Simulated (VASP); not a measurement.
Runs of VASP 6.6.1 on GdSe. Symmetry: F-43m, No. 216, cubic system. The conventional cell has a = 6.376 Å, b = 6.376 Å, c = 6.376 Å, α = 90.00°, β = 90.00°, γ = 90.00°. Around Gd (site symmetry -43m) lie 4 Se at 2.76 Å. Around Se (site symmetry -43m) lie 4 Gd at 2.76 Å. The cell comes from a database or a generator and needn't be the stable form of this composition.

```tsv
level	spin	U	gap on the mesh (eV)	pressure (GPa)	moment (μB)
r2SCAN+U	collinear, zero start	Gd f U = 7 eV	-	2.5	7.55
r2SCAN+U	collinear, ferromagnetic start	Gd f U = 7 eV	none	2.5	7.55
PBEsol+U	collinear, random start	Gd f U = 4 eV	none	0.5	7.55
PBEsol+U	collinear, random start	Gd f U = 2 eV	none	0.6	7.55
r2SCAN+U	collinear, ferromagnetic start	Gd f U = 2 eV	none	2.2	7.55
PBEsol+U	off	Gd f U = 4 eV	0.18	4.2	-
r2SCAN+U	collinear, random start	Gd f U = 7 eV	none	2.5	7.55
PBEsol+U	off	Gd f U = 2 eV	(a)	(b)	-
```

Alike in all rows: task single point; potentials or basis VASP PAW PBE potentials, release 64 (Gd, Se); cell as given; k mesh 5 × 5 × 5; cutoff (eV) 520; smearing gaussian 0.05 eV.

Question: Estimate the missing entries.

Answer: (a) 0.06; (b) 3.0.

Caveats: the PAW data sets were made with another functional, which shifts forces and pressure a little; spin-orbit coupling is left out, which moves the levels of the heavy elements; a cell with one magnetic atom can't hold antiferromagnetic order, which such compounds often take (some runs); an odd mesh through Γ misses points on the zone boundary, where band edges often lie (some runs); the bands computed are all filled at some k points, so no gap is given (some runs).

A k mesh can miss the band edges, and the runs leave out spin-orbit coupling on Gd, Se.

A gap of «none» marks a metal or a gap under the smearing width.

Not every run made on this cell is shown here.

Wall time of the runs with 2 atoms in the input: PBEsol+U single point (4 runs), 28 to 71 s each; r2SCAN+U single point (4 runs), 2.6 to 7.1 min each. They ran on one MPI rank of AMD EPYC 9R45 (Zen 5) or Intel Xeon 6975P-C (Granite Rapids). Launch command: `mpirun -np 1 vasp_std > vasp.out`. Each time covers all that its run computed. The hosts were shared with other jobs, which can slow a run.

A closer look at the VASP input:

There is a warning in the output of one of the VASP runs behind these results (GdSe, r2SCAN+U, 5×5×5 mesh):

```
Your highest band is occupied at some k-points! Unless you are
performing a calculation for an insulator or semiconductor, without
unoccupied bands, you have included TOO FEW BANDS!! Please increase
the parameter NBANDS in file INCAR to ensure that the highest band
is unoccupied at all k-points. It is always recommended to include
a few unoccupied bands to accelerate the convergence of
molecular-dynamics runs (even for insulators or semiconductors),
since the presence of unoccupied bands improves wavefunction
prediction and helps to suppress 'band-crossings'.
```

With 16 bands the highest one wasn't always empty. A run without an empty band can't tell whether further states should be occupied, and if they should, its results are off.

The run was repeated with this line in the INCAR, and nothing else changed:

```
NBANDS = 23
```

The warning no longer appears.

|  | first run | second run |
| --- | --- | --- |
| energy per atom, σ → 0 (eV) | -29.0707 | -23.3674 |
| pressure (GPa) | 2.53 | 6.96 |
| size of the cell's net moment (μB) | 7.55 | 0.00 |

With the change the energy per atom rises by 5.7033 eV and the net moment falls by 7.55 μB. The two runs also end with different moments, so these changes include that of the magnetic state. The second has the higher free energy, so it isn't the ground state, and its values don't replace the first's.

Both runs used VASP 6.6.1, the later one in a build with local bug fixes that don't change this comparison. The second took 8.7 min on one core of an Intel Xeon Platinum 8375C, on a shared host.
